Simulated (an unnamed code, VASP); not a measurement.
# MoSe2: VASP beside the unnamed code

Aim: how closely do two programs agree when they are given the same cell, functional and k mesh? The cell is taken from a series of runs on this material, whose earlier steps may have relaxed, scaled, displaced or heated it; both programs get it as it stands.

Calculated with the unnamed code; plane waves, with VASP 6.6.1 beside it; PBEsol.

### 1. The structure

The cell holds 3 atoms: 1 Mo and 2 Se. Cell: a = 3.249 Å, b = 3.225 Å, c = 29.927 Å, α = 90.0°, β = 90.0°, γ = 120.2°. Vacuum lies along c.

### 2. VASP: zone-centre phonons, PBEsol

Second derivatives magnify differences that forces hide, and they need a tight electronic threshold.

Lines of VASP's logs that name or quote its potential files are left out.

Input file INCAR:

```
SYSTEM = MoSe2
PREC = Accurate
ENCUT = 500
EDIFF = 1E-08
NELM = 120
ISMEAR = 1
SIGMA = 0.2
LREAL = .FALSE.
ALGO = Normal
GGA = PS
NBANDS = 19
LASPH = .TRUE.
LORBIT = 11
LWAVE = .FALSE.
LCHARG = .FALSE.
ISIF = 2
LDIPOL = .TRUE.
IDIPOL = 3
DIPOL = 0.5 0.5 0.334
LVHAR = .TRUE.
IBRION = 8
GGA_COMPAT = .FALSE.
NELMDL = -8
KPAR = 2
```

Input file POSCAR:

```
MoSe2
1.0
    3.2490553626      0.0000000000      0.0000000000
   -1.6245276813      2.7859054281      0.0000000000
    0.0000000000      0.0000000000     29.9272000000
Mo Se
1 2
Direct
    0.0000000000      0.0000000000      0.3341441899
    0.3344434972      0.6688869943      0.3915370973
    0.6655565028      0.3311130057      0.2767512825
```

Input file KPOINTS:

```
Automatic mesh
0
Gamma
15 15 1
0 0 0
```

The projector-augmented-wave data sets are Mo_sv and Se (PBE family, release 64).

Command:

```
> mpirun -np 2 vasp_std
```

Numbers of over 12 decimals in the logs are rounded to 6 here.

Output:

```text
[banner, memory and clock lines left out]
running    2 mpi-ranks, on    1 nodes
 distrk:  each k-point on    1 cores,    2 groups
 distr:  one band on    1 cores,    1 groups

 POSCAR found type information on POSCAR MoSe
 POSCAR found :  2 types and       3 ions
|                                                                             |
|               ----> ADVICE to this user running VASP <----                  |
|                                                                             |
|     You enforced a specific xc type in the INCAR file but a different       |
|     [... a line on the potential file left out ...]
|     I HOPE YOU KNOW WHAT YOU ARE DOING!                                     |
|                                                                             |

 LDA part: xc-table for (Slater+PW92), standard interpolation
 POSCAR, INCAR and KPOINTS ok, starting setup
 FFT: planning ... GRIDC
 FFT: planning ... GRID_SOFT
 FFT: planning ... GRID
 WAVECAR not read
 entering main loop
       N       E                     dE             d eps       ncg     rms          rms(c)
DAV:   1     0.143163033362E+03    0.14316E+03   -0.12501E+04  3448   0.991E+02
DAV:   2    -0.998645771303E+01   -0.15315E+03   -0.15043E+03  3462   0.207E+02
DAV:   3    -0.218019595823E+02   -0.11816E+02   -0.11717E+02  3344   0.527E+01
DAV:   4    -0.219428282821E+02   -0.14087E+00   -0.13979E+00  3214   0.621E+00
DAV:   5    -0.219448499099E+02   -0.20216E-02   -0.20204E-02  3083   0.734E-01
DAV:   6    -0.219448965807E+02   -0.46671E-04   -0.46669E-04  3196   0.108E-01
DAV:   7    -0.219448979530E+02   -0.13723E-05   -0.13722E-05  3161   0.170E-02
DAV:   8    -0.219448980053E+02   -0.52273E-07   -0.52138E-07  3232   0.305E-03    0.185E+01
DAV:   9    -0.213955366647E+02    0.54936E+00   -0.10395E+01  2471   0.174E+01    0.565E+00
DAV:  10    -0.213113612746E+02    0.84175E-01   -0.95024E+00  2548   0.149E+01    0.584E+00
DAV:  11    -0.208851215489E+02    0.42624E+00   -0.23233E+00  2534   0.765E+00    0.105E+00
DAV:  12    -0.208847445126E+02    0.37704E-03   -0.77310E-02  2782   0.163E+00    0.742E-01
DAV:  13    -0.208815257076E+02    0.32188E-02   -0.15074E-02  2710   0.748E-01    0.162E-01
DAV:  14    -0.208812132477E+02    0.31246E-03   -0.61790E-04  3165   0.150E-01    0.677E-02
[...]
DAV:  22    -0.208818428156E+02   -0.90879E-05   -0.31043E-07  2910   0.152E-03    0.356E-04
DAV:  23    -0.208818503364E+02   -0.75208E-05   -0.25521E-07  2606   0.133E-03    0.502E-04
DAV:  24    -0.208818529413E+02   -0.26049E-05   -0.50443E-08  2787   0.850E-04    0.163E-04
DAV:  25    -0.208818547444E+02   -0.18031E-05   -0.26776E-08  2589   0.406E-04    0.164E-04
DAV:  26    -0.208818552262E+02   -0.48185E-06   -0.46685E-09  2355   0.184E-04    0.372E-05
DAV:  27    -0.208818553278E+02   -0.10158E-06    0.41058E-10  2024   0.844E-05    0.204E-05
DAV:  28    -0.208818553563E+02   -0.28446E-07    0.75649E-10  1780   0.363E-05    0.134E-05
DAV:  29    -0.208818553645E+02   -0.82387E-08    0.84610E-10  1738   0.216E-05
   1 F= -.20881855E+02 E0= -.20882179E+02  d E =0.970537E-03
 Linear response reoptimize wavefunctions to high precision
DAV:   1    -0.208818553660E+02   -0.14938E-08    0.88207E-10  1862   0.110E-05
DAV:   2    -0.208818553660E+02   -0.16371E-10    0.88993E-10  1606   0.369E-06
 Linear response DOF=           6
 Linear response progress:
  Degree of freedom:   1/  6
       N       E                     dE             d eps       ncg     rms          rms(c)
RMM:   1    -0.772790699335E+00   -0.77279E+00    0.38206E+00  2627   0.207E+01
RMM:   2    -0.570255989291E+00    0.20253E+00   -0.28921E-01  3656   0.370E+00    0.120E-01
RMM:   3    -0.570227321326E+00    0.28668E-04   -0.54881E-03  4807   0.490E-01    0.615E-02
RMM:   4    -0.569394635904E+00    0.83269E-03   -0.51052E-04  5335   0.144E-01    0.238E-02
RMM:   5    -0.569197570500E+00    0.19707E-03   -0.79384E-05  5455   0.456E-02    0.510E-03
RMM:   6    -0.569237616983E+00   -0.40046E-04   -0.13225E-05  5165   0.152E-02    0.277E-03
RMM:   7    -0.569252334045E+00   -0.14717E-04   -0.10280E-05  5096   0.676E-03    0.122E-03
RMM:   8    -0.569279950448E+00   -0.27616E-04   -0.11094E-06  4826   0.400E-03    0.483E-04
[...]
N       E                     dE             d eps       ncg     rms          rms(c)
RMM:   1    -0.770468472069E+00   -0.77047E+00    0.38518E+00  2601   0.208E+01
RMM:   2    -0.568579155998E+00    0.20189E+00   -0.29107E-01  3667   0.373E+00    0.122E-01
RMM:   3    -0.568432538487E+00    0.14662E-03   -0.53638E-03  4845   0.500E-01    0.616E-02
RMM:   4    -0.567630642682E+00    0.80190E-03   -0.48394E-04  5372   0.146E-01    0.244E-02
RMM:   5    -0.567436396934E+00    0.19425E-03   -0.84382E-05  5582   0.462E-02    0.626E-03
RMM:   6    -0.567463050469E+00   -0.26654E-04   -0.13292E-05  5184   0.161E-02    0.349E-03
RMM:   7    -0.567488808790E+00   -0.25758E-04   -0.42718E-06  4968   0.744E-03    0.124E-03
RMM:   8    -0.567504888185E+00   -0.16079E-04   -0.38146E-06  5118   0.353E-03    0.656E-04
RMM:   9    -0.567513544447E+00   -0.86563E-05   -0.30478E-06  5123   0.177E-03    0.195E-04
RMM:  10    -0.567510706417E+00    0.28380E-05   -0.16342E-06  5072   0.910E-04    0.510E-05
[...]
RMM:  10    -0.715571178888E+00   -0.33140E-04   -0.42512E-07  4844   0.471E-03    0.144E-03
RMM:  11    -0.715622685780E+00   -0.51507E-04   -0.23650E-06  4412   0.521E-03    0.817E-04
RMM:  12    -0.715639342819E+00   -0.16657E-04   -0.17437E-06  4628   0.372E-03    0.422E-04
RMM:  13    -0.715639057446E+00    0.28537E-06   -0.10714E-07  4950   0.172E-03    0.288E-04
RMM:  14    -0.715630841928E+00    0.82155E-05   -0.42975E-07  4733   0.112E-03    0.163E-04
[...]
RMM:  18    -0.715611381977E+00    0.94488E-06    0.60168E-08  4801   0.892E-05    0.113E-05
RMM:  19    -0.715611172832E+00    0.20915E-06    0.77862E-08  5020   0.504E-05    0.425E-06
RMM:  20    -0.715611327354E+00   -0.15452E-06    0.43670E-09  5033   0.231E-05    0.269E-06
RMM:  21    -0.715611876033E+00   -0.54868E-06    0.36423E-08  4633   0.203E-05    0.236E-06
RMM:  22    -0.715612027302E+00   -0.15127E-06    0.70718E-10  4744   0.982E-06    0.192E-06
RMM:  23    -0.715612277198E+00   -0.24990E-06   -0.39334E-09  4433   0.110E-05    0.781E-07
RMM:  24    -0.715612298059E+00   -0.20861E-07   -0.15995E-08  4102   0.624E-06    0.380E-07
RMM:  25    -0.715612303769E+00   -0.57102E-08   -0.52404E-08  3785   0.534E-06    0.773E-08
 first order change of Fermi-energy   0.35314E+00
 force on displaced ion       1 direction 3 :   0.000  -0.132 -51.083
 Linear response progress:
  Degree of freedom:   4/  6
       N       E                     dE             d eps       ncg     rms          rms(c)
RMM:   1    -0.747650217279E-01   -0.74765E-01   -0.20303E-02 10508   0.129E+00
RMM:   2    -0.685156498438E-01    0.62494E-02   -0.71237E-03  7157   0.393E-01    0.813E-02
RMM:   3    -0.686873231892E-01   -0.17167E-03   -0.49756E-04  7338   0.763E-02    0.482E-02
RMM:   4    -0.688582336740E-01   -0.17091E-03   -0.71309E-05  7387   0.420E-02    0.589E-03
RMM:   5    -0.688317761034E-01    0.26458E-04   -0.39481E-06  7657   0.970E-03    0.230E-03
RMM:   6    -0.688256277210E-01    0.61484E-05   -0.63682E-07  8026   0.333E-03    0.110E-03
RMM:   7    -0.688257307968E-01   -0.10308E-06    0.24485E-07  7280   0.105E-03    0.637E-04
RMM:   8    -0.688270930362E-01   -0.13622E-05   -0.77900E-08  7430   0.570E-04    0.102E-04
RMM:   9    -0.688270187260E-01    0.74310E-07   -0.25167E-08  8467   0.146E-04    0.420E-05
RMM:  10    -0.688270330533E-01   -0.14327E-07    0.64150E-09  7721   0.387E-05    0.180E-05
RMM:  11    -0.688270726634E-01   -0.39610E-07   -0.15840E-09  7937   0.242E-05    0.316E-06
RMM:  12    -0.688270778470E-01   -0.51836E-08    0.19279E-09  7946   0.770E-06    0.197E-06
 first order change of Fermi-energy  -0.49109E-03
 force on displaced ion       2 direction 1 :  -5.582   0.007  -0.002
 Linear response progress:
  Degree of freedom:   5/  6
       N       E                     dE             d eps       ncg     rms          rms(c)
RMM:   1    -0.744419231470E-01   -0.74442E-01   -0.21741E-02  5915   0.129E+00
RMM:   2    -0.681408202045E-01    0.63011E-02   -0.71994E-03  4026   0.393E-01    0.805E-02
RMM:   3    -0.683103414967E-01   -0.16952E-03   -0.54413E-04  4173   0.761E-02    0.479E-02
RMM:   4    -0.684808987421E-01   -0.17056E-03   -0.64931E-05  4205   0.413E-02    0.666E-03
RMM:   5    -0.684617538896E-01    0.19145E-04   -0.31302E-06  4141   0.109E-02    0.469E-03
RMM:   6    -0.684501047026E-01    0.11649E-04   -0.30460E-06  4004   0.567E-03    0.139E-03
RMM:   7    -0.684476257880E-01    0.24789E-05   -0.72016E-08  4621   0.201E-03    0.625E-04
RMM:   8    -0.684495952823E-01   -0.19695E-05   -0.63859E-08  4201   0.702E-04    0.170E-04
RMM:   9    -0.684492776218E-01    0.31766E-06    0.20390E-09  4357   0.209E-04    0.552E-05
RMM:  10    -0.684490864695E-01    0.19115E-06   -0.21428E-08  4549   0.757E-05    0.237E-05
RMM:  11    -0.684491634636E-01   -0.76994E-07   -0.64098E-09  4258   0.342E-05    0.580E-06
RMM:  12    -0.684491830314E-01   -0.19568E-07    0.17297E-09  4431   0.122E-05    0.196E-06
RMM:  13    -0.684491769145E-01    0.61169E-08    0.18156E-09  4148   0.638E-06    0.635E-07
 first order change of Fermi-energy  -0.19062E-01
 force on displaced ion       2 direction 2 :   0.000  -5.712  -0.067
 Linear response progress:
  Degree of freedom:   6/  6
       N       E                     dE             d eps       ncg     rms          rms(c)
RMM:   1    -0.179884314028E+00   -0.17988E+00   -0.15396E-01  6317   0.201E+00
RMM:   2    -0.129823762717E+00    0.50061E-01   -0.20418E-02  4150   0.729E-01    0.335E-01
RMM:   3    -0.125701272917E+00    0.41225E-02   -0.25067E-02  4247   0.491E-01    0.288E-01
RMM:   4    -0.122180987179E+00    0.35203E-02   -0.23194E-03  3696   0.189E-01    0.133E-01
RMM:   5    -0.122276762391E+00   -0.95775E-04   -0.54479E-04  3850   0.101E-01    0.511E-02
RMM:   6    -0.122360716478E+00   -0.83954E-04   -0.67187E-05  3872   0.463E-02    0.146E-02
RMM:   7    -0.122469157031E+00   -0.10844E-03   -0.11822E-05  4100   0.163E-02    0.694E-03
RMM:   8    -0.122563043843E+00   -0.93887E-04   -0.39359E-06  4244   0.883E-03    0.216E-03
RMM:   9    -0.122598957126E+00   -0.35913E-04   -0.84830E-07  3925   0.358E-03    0.146E-03
RMM:  10    -0.122666860777E+00   -0.67904E-04   -0.17275E-06  3999   0.418E-03    0.922E-04
RMM:  11    -0.122685071553E+00   -0.18211E-04   -0.49776E-07  4139   0.229E-03    0.457E-04
RMM:  12    -0.122693486536E+00   -0.84150E-05   -0.77520E-08  4165   0.120E-03    0.250E-04
RMM:  13    -0.122695184125E+00   -0.16976E-05   -0.20967E-07  4452   0.130E-03    0.130E-04
RMM:  14    -0.122694251275E+00    0.93285E-06    0.39347E-07  4342   0.462E-04    0.676E-05
[...]
RMM:  18    -0.122689578776E+00    0.40408E-06    0.37553E-07  4301   0.429E-05    0.434E-06
RMM:  19    -0.122689408116E+00    0.17066E-06    0.40872E-07  4279   0.286E-05    0.272E-06
RMM:  20    -0.122689428954E+00   -0.20838E-07    0.37127E-07  4025   0.135E-05    0.124E-06
RMM:  21    -0.122689512410E+00   -0.83456E-07    0.36246E-07  3984   0.815E-06    0.119E-06
RMM:  22    -0.122689616631E+00   -0.10422E-06    0.34924E-07  3744   0.627E-06    0.106E-06
RMM:  23    -0.122689691113E+00   -0.74483E-07    0.31977E-07  3751   0.508E-06    0.511E-07
RMM:  24    -0.122689736151E+00   -0.45038E-07    0.35285E-07  3602   0.445E-06    0.214E-07
RMM:  25    -0.122689737678E+00   -0.15271E-08    0.35671E-07  3076   0.378E-06    0.952E-08
 first order change of Fermi-energy  -0.37673E+00
 force on displaced ion       2 direction 3 :   0.000  -0.065  -5.590
 Linear response finished
```

OUTCAR, selected parts (step 2):

```text
ion  position               nearest neighbor table
   1  0.000  0.000  0.334-   2 2.53   3 2.53   3 2.54   2 2.54   2 2.54   3 2.54
   2  0.334  0.669  0.392-   1 2.53   1 2.54   1 2.54
   3  0.666  0.331  0.277-   1 2.53   1 2.54   1 2.54

  LATTYP: Found a base centered orthorhombic cell.
 ALAT       =     3.2490553626
 B/A-ratio  =     1.7149017897
 C/A-ratio  =     9.2110464920

 Subroutine GETGRP returns: Found  4 space group operations
 (whereof  2 operations were pure point group operations)

The static configuration has the point symmetry C_1h.
 The point group associated with its full space group is C_2h.

 Found     64 irreducible k-points:

   k-points           NKPTS =     64   k-points in BZ     NKDIM =     64   number of bands    NBANDS=     19

   dimension x,y,z NGX =    24 NGY =   24 NGZ =  224
   dimension x,y,z NGXF=    48 NGYF=   48 NGZF=  448

   ENCUT  =  500.0 eV  36.75 Ry    6.06 a.u.   5.92  5.88 54.56*2*pi/ulx,y,z

   NELECT =      26.0000    total number of electrons

 k-points in reciprocal lattice and weights: Automatic mesh
   0.00000000  0.00000000  0.00000000       0.004
   0.06666667  0.00000000  0.00000000       0.018
   0.13333333  0.00000000  0.00000000       0.018
   0.20000000  0.00000000  0.00000000       0.018
   0.26666667  0.00000000  0.00000000       0.018
   0.33333333  0.00000000  0.00000000       0.018
   0.40000000  0.00000000  0.00000000       0.018
   0.46666667 -0.00000000  0.00000000       0.018
   0.00000000  0.06666667  0.00000000       0.009
[...]
0.00000000  0.46666667  0.00000000       0.009
   0.06666667  0.46666667  0.00000000       0.009

 dipolmoment           0.000000      0.000000      0.000000 electrons x Angstroem

 average (electrostatic) potential at core
       1 -84.1268       2 -60.7966       3 -60.7966

  Total       -0.5169817      0.1149141      0.1438916      0.0000000      0.0011573      0.0000000
  in kB       -3.0577093      0.6796641      0.8510528      0.0000000      0.0068452      0.0000000
  external PRESSURE =      -0.5089975 kB  Pullay stress =       0.0000000 kB

  energy-cutoff  :      500.00
  volume of cell :      270.89
      direct lattice vectors                 reciprocal lattice vectors
     3.249055363  0.000000000  0.000000000     0.307781767  0.179474865  0.000000000
    -1.624527681  2.785905428  0.000000000     0.000000000  0.358949730  0.000000000
     0.000000000  0.000000000 29.927200000     0.000000000  0.000000000  0.033414419

 POSITION                                       TOTAL-FORCE (eV/Angst)
 -----------------------------------------------------------------------------------
      0.00000      0.00000     10.00000         0.000000      0.000000      0.000000
      0.00000      1.86346     11.71761        -0.000000      0.000345      0.044285
      1.62453      0.92245      8.28239         0.000000     -0.000345     -0.044285
 -----------------------------------------------------------------------------------
    total drift:                               -0.000000      0.000000      0.000011

 Eigenvectors and eigenvalues of the dynamical matrix
 ----------------------------------------------------

   1 f  =   11.939429 THz    75.017647 2PiTHz  398.256495 cm-1    49.377490 meV
             X         Y         Z           dx          dy          dz
      0.000000  0.000000 10.000000     0.000000    0.003704    0.961851
      0.000000  1.863456 11.717609     0.000000   -0.001969   -0.193418
      1.624528  0.922450  8.282391    -0.000000   -0.001969   -0.193418

   2 f  =    6.752536 THz    42.427433 2PiTHz  225.240344 cm-1    27.926231 meV
             X         Y         Z           dx          dy          dz
      0.000000  0.000000 10.000000    -0.000000    0.000000   -0.000000
      0.000000  1.863456 11.717609    -0.000000   -0.006376   -0.707078
      1.624528  0.922450  8.282391     0.000000    0.006376    0.707078

   3 f  =    5.981361 THz    37.581998 2PiTHz  199.516720 cm-1    24.736910 meV
             X         Y         Z           dx          dy          dz
      0.000000  0.000000 10.000000    -0.000000   -0.788819    0.005367
      0.000000  1.863456 11.717609     0.000000    0.434587    0.001368
      1.624528  0.922450  8.282391     0.000000    0.434587    0.001368

   4 f  =    5.843404 THz    36.715190 2PiTHz  194.914978 cm-1    24.166366 meV
             X         Y         Z           dx          dy          dz
      0.000000  0.000000 10.000000     0.788768   -0.000000   -0.000000
      0.000000  1.863456 11.717609    -0.434652    0.000000    0.000000
      1.624528  0.922450  8.282391    -0.434652    0.000000    0.000000

   5 f  =    4.673843 THz    29.366620 2PiTHz  155.902610 cm-1    19.329451 meV
             X         Y         Z           dx          dy          dz
      0.000000  0.000000 10.000000    -0.000000   -0.000000   -0.000000
      0.000000  1.863456 11.717609     0.000000    0.707078   -0.006376
      1.624528  0.922450  8.282391    -0.000000   -0.707078    0.006376

   6 f  =    4.653592 THz    29.239381 2PiTHz  155.227124 cm-1    19.245702 meV
             X         Y         Z           dx          dy          dz
      0.000000  0.000000 10.000000     0.000000    0.000000    0.000000
      0.000000  1.863456 11.717609    -0.707107    0.000000   -0.000000
      1.624528  0.922450  8.282391     0.707107   -0.000000    0.000000

   7 f/i=    0.000484 THz     0.003040 2PiTHz    0.016139 cm-1     0.002001 meV
             X         Y         Z           dx          dy          dz
      0.000000  0.000000 10.000000     0.614691    0.000000   -0.000000
      0.000000  1.863456 11.717609     0.557743    0.000000   -0.000000
      1.624528  0.922450  8.282391     0.557743    0.000000   -0.000000

   8 f/i=    0.001124 THz     0.007059 2PiTHz    0.037477 cm-1     0.004647 meV
             X         Y         Z           dx          dy          dz
      0.000000  0.000000 10.000000     0.000000   -0.614608    0.000131
      0.000000  1.863456 11.717609     0.000000   -0.557789    0.000119
      1.624528  0.922450  8.282391     0.000000   -0.557789    0.000119

   9 f/i=    4.838329 THz    30.400118 2PiTHz  161.389287 cm-1    20.009712 meV
             X         Y         Z           dx          dy          dz
      0.000000  0.000000 10.000000    -0.000000    0.002748    0.273521
      0.000000  1.863456 11.717609    -0.000000   -0.001336    0.680138
      1.624528  0.922450  8.282391    -0.000000   -0.001336    0.680138

 ELASTIC MODULI CONTR FROM IONIC RELAXATION (kBar)
 Direction    XX          YY          ZZ          XY          YZ          ZX
 --------------------------------------------------------------------------------
 XX        -148.0549    -83.1371   -252.7544     -0.0000     86.4486      0.0000
 YY         -83.1371   -146.0500   -250.1011      0.0000    -89.8386     -0.0000
 ZZ        -252.7544   -250.1011   -549.2528     -0.0000     -3.0636      0.0000
 XY          -0.0000      0.0000     -0.0000    -32.7211      0.0000     84.5533
 YZ          86.4486    -89.8386     -3.0636      0.0000   -243.1939     -0.0000
 ZX           0.0000     -0.0000      0.0000     84.5533     -0.0000   -218.4909
 --------------------------------------------------------------------------------

 vacuum level on the upper side and lower side of the slab         2.539         2.539
```

This run has no spin polarisation, so a moment on Mo, if there is one, isn't seen. Energies printed during the response cycles are not total energies of the cell. The PAW data sets were made with PBE, which is usual practice but a small mismatch for other functionals.

### Correction: the dipole correction in a response run

The input of VASP's phonon run in step 2 combines linear response (IBRION = 8) with the dipole correction (LDIPOL). VASP doesn't warn of that, but in this version the combination can spoil the modes that move atoms along the normal. The modes show it: a free slab can be moved in any direction at no cost, so three of them must be zero, yet only two lie within 10 cm⁻¹ of zero.

The rerun leaves the dipole correction out. Changes to INCAR:

```diff
-LDIPOL = .TRUE.
-IDIPOL = 3
-DIPOL = 0.5 0.5 0.334
-LVHAR = .TRUE.
-KPAR = 2
+KPAR = 4
```

KPAR shares the k points among the ranks. Before and after:

| run | LDIPOL |
| --- | --- |
| first run | on |
| rerun | off |
| finite displacements | on |

The modes in cm⁻¹, with imaginary ones negative and each column sorted, so that a row need not be the same vibration throughout:

| no. | first run | rerun | finite displacements |
| --- | --- | --- | --- |
| 1 | -161.4 | -0.1 | -0.1 |
| 2 | 0.0 | 0.0 | 0.0 |
| 3 | 0.0 | 0.0 | 0.0 |
| 4 | 155.2 | 155.2 | 155.2 |
| 5 | 155.9 | 155.9 | 155.9 |
| 6 | 194.9 | 194.9 | 195.0 |
| 7 | 199.5 | 199.5 | 199.5 |
| 8 | 225.2 | 225.1 | 225.1 |
| 9 | 398.3 | 300.0 | 300.0 |

Finite displacements (IBRION = 6) are an independent check, and do work with the dipole correction. Row by row, the rerun and that check differ by at most 0.1 cm⁻¹. The first run was on 2 MPI ranks of Intel Xeon 6975P-C (Granite Rapids), shared host. The new runs used another build of VASP 6.6.1, on 4 MPI ranks of AMD EPYC (Zen 4) in a virtual machine, shared host.

Row by row, the first run and the rerun differ most at no. 1 (-161.4 against -0.1 cm⁻¹) and no. 9 (398.3 against 300.0 cm⁻¹). These values supersede the first ones. Other numbers and conclusions above still rest on the first settings, and may be off too.

[end of part 1 of 2]

[Lines on the potential files, build, host, timing and source positions are cut from VASP's logs without a mark.]

[Logs are printed without paths, hosts, clocks, repeated set-up lines and the standing remarks that a program may print on its own settings, such as how far it seeks lower states.]

[Hosts, paths, dates, database ids (printed as entryN), source tags and the programs' standing remarks are cut or masked in the printed files.]

[VASP runs that did not converge can be left out without a line of their own.]
